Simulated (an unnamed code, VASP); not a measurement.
# Si4O: VASP beside the unnamed code

The input INCAR:

```
  ALGO = Normal
  EDIFF = 1E-7
  EDIFFG = -0.04
  ENCUT = 600
  GGA = PE
  IBRION = 2
  ISIF = 3
  ISMEAR = 0
  LASPH = T
  LCHARG = F
  LREAL = F
  LWAVE = F
  NELM = 100
  NSW = 90
  PREC = Accurate
  SIGMA = 0.1
```

Contents of KPOINTS:

```
k-points
0
Gamma
  6 6 2
```

The input POSCAR:

```
Si4O
1.0
    2.8214044900      0.0000000000      0.0000000000
   -1.4107022500      2.4434079700      0.0000000000
    0.0000000000      0.0000000000      9.0721736200
Si O
4 1
Direct
    0.3333333300      0.6666666700      0.8658552800
    0.3333333300      0.6666666700      0.3767953500
    0.6666666700      0.3333333300      0.1341447200
    0.6666666700      0.3333333300      0.6232046500
    0.0000000000      0.0000000000      0.0000000000
```

Input for the unnamed code:

```yaml
crystal:
  lattice:
    - [2.82140449, 0.0, 0.0]
    - [-1.41070225, 2.44340797, 0.0]
    - [0.0, 0.0, 9.07217362]
  atoms:
    - { symbol: Si, position: [0.33333333, 0.66666667, 0.86585528] }
    - { symbol: Si, position: [0.33333333, 0.66666667, 0.37679535] }
    - { symbol: Si, position: [0.66666667, 0.33333333, 0.13414472] }
    - { symbol: Si, position: [0.66666667, 0.33333333, 0.62320465] }
    - { symbol: O, position: [0.0, 0.0, 0.0] }
basis:
  ecutwfc: 420
kpoints:
  mp_grid: { grid: [6, 6, 2] }
hamiltonian:
  xc: pbe
scf:
  occupations: { method: gaussian, width: 0.1 }
  lower_state_search: "off"
output:
  forces: true
  stress: true
  eigenvalues: true
relax:
  adjacent_minimum: "off"
  f_tol: 0.04
  max_steps: 70
  cell: { stress_tol: 0.4 }
```

Change from the starting cell: species swapped into the Co4H type (P-3m1, No. 164).

Alike in both runs: task relaxation of cell and atoms; functional PBE; k mesh 6 × 6 × 2; occupations gaussian, width 0.1 eV; no spin polarisation.

|  | VASP | unnamed code |
| --- | --- | --- |
| version | VASP 6.6.1 | unnamed code |
| potentials or method | VASP PAW PBE potentials, release 64 (Si, O), cutoff 600 eV | scalar-relativistic, plane waves, PAW |
| valence electrons in the cell | 22 | 22 |

The unnamed code gave:

```
gap on the k mesh at the Fermi level, each at its own relaxed structure (eV) : none
relaxed volume (Å³/atom)                                                     : 13.14
relaxed length of the cell vector where the two differ most in proportion (Å)              : 2.776
```

Q: Estimate VASP's values.

A: gap on the k mesh at the Fermi level, each at its own relaxed structure (eV): none; relaxed volume (Å³/atom): 13.15; relaxed length of the cell vector where the two differ most in proportion (Å): 2.777.

A gap of «none» marks a metal or a gap that the smearing closes.

The k mesh is coarse, so the values compare programs but aren't converged. Noted on VASP's run: too few bands were computed for a metal, which may touch its energy and stress.

Run times:

|  | VASP | unnamed code |
| --- | --- | --- |
| wall time | not given | 29 s |
| run on | 1 core | 1 thread |
| processor | Intel Xeon Platinum 8488C (Sapphire Rapids) | Intel Xeon at 2.5 GHz (Skylake/Cascade Lake) |
| launch command | `mpirun -np 1 vasp_std > vasp.out` | `dft run input.yaml --threads 1 --pin off --max-ram 2560MiB --backend cpu --events-out ev --progress --plain --runs-dir out` |

Each time is that of a single run on a host shared with other jobs, which can slow it. The unnamed code's time covers its whole relaxation, of 10 steps. The unnamed code was a development build. These times show the scale of the cost.

A second look at the settings:

There is a warning in the output of the VASP run above:

```
Your highest band is occupied at some k-points! Unless you are
performing a calculation for an insulator or semiconductor, without
unoccupied bands, you have included TOO FEW BANDS!! Please increase
the parameter NBANDS in file INCAR to ensure that the highest band
is unoccupied at all k-points. It is always recommended to include
a few unoccupied bands to accelerate the convergence of
molecular-dynamics runs (even for insulators or semiconductors),
since the presence of unoccupied bands improves wavefunction
prediction and helps to suppress 'band-crossings'.
```

With 15 bands the highest one wasn't always empty. A run without an empty band can't tell whether further states should be occupied, and if they should, its results are off.

The run was repeated with this line in the INCAR, all else as before:

```
NBANDS = 21
```

The warning no longer appears.

|  | first run | second run |
| --- | --- | --- |
| relaxed volume per atom (Å³) | 13.15 | 13.14 |
| relaxed length of the first cell vector (Å) | 2.777 | 2.777 |

Here the values hardly move, which could only be known by checking.

Both runs used VASP 6.6.1, the later one in a build with local bug fixes.
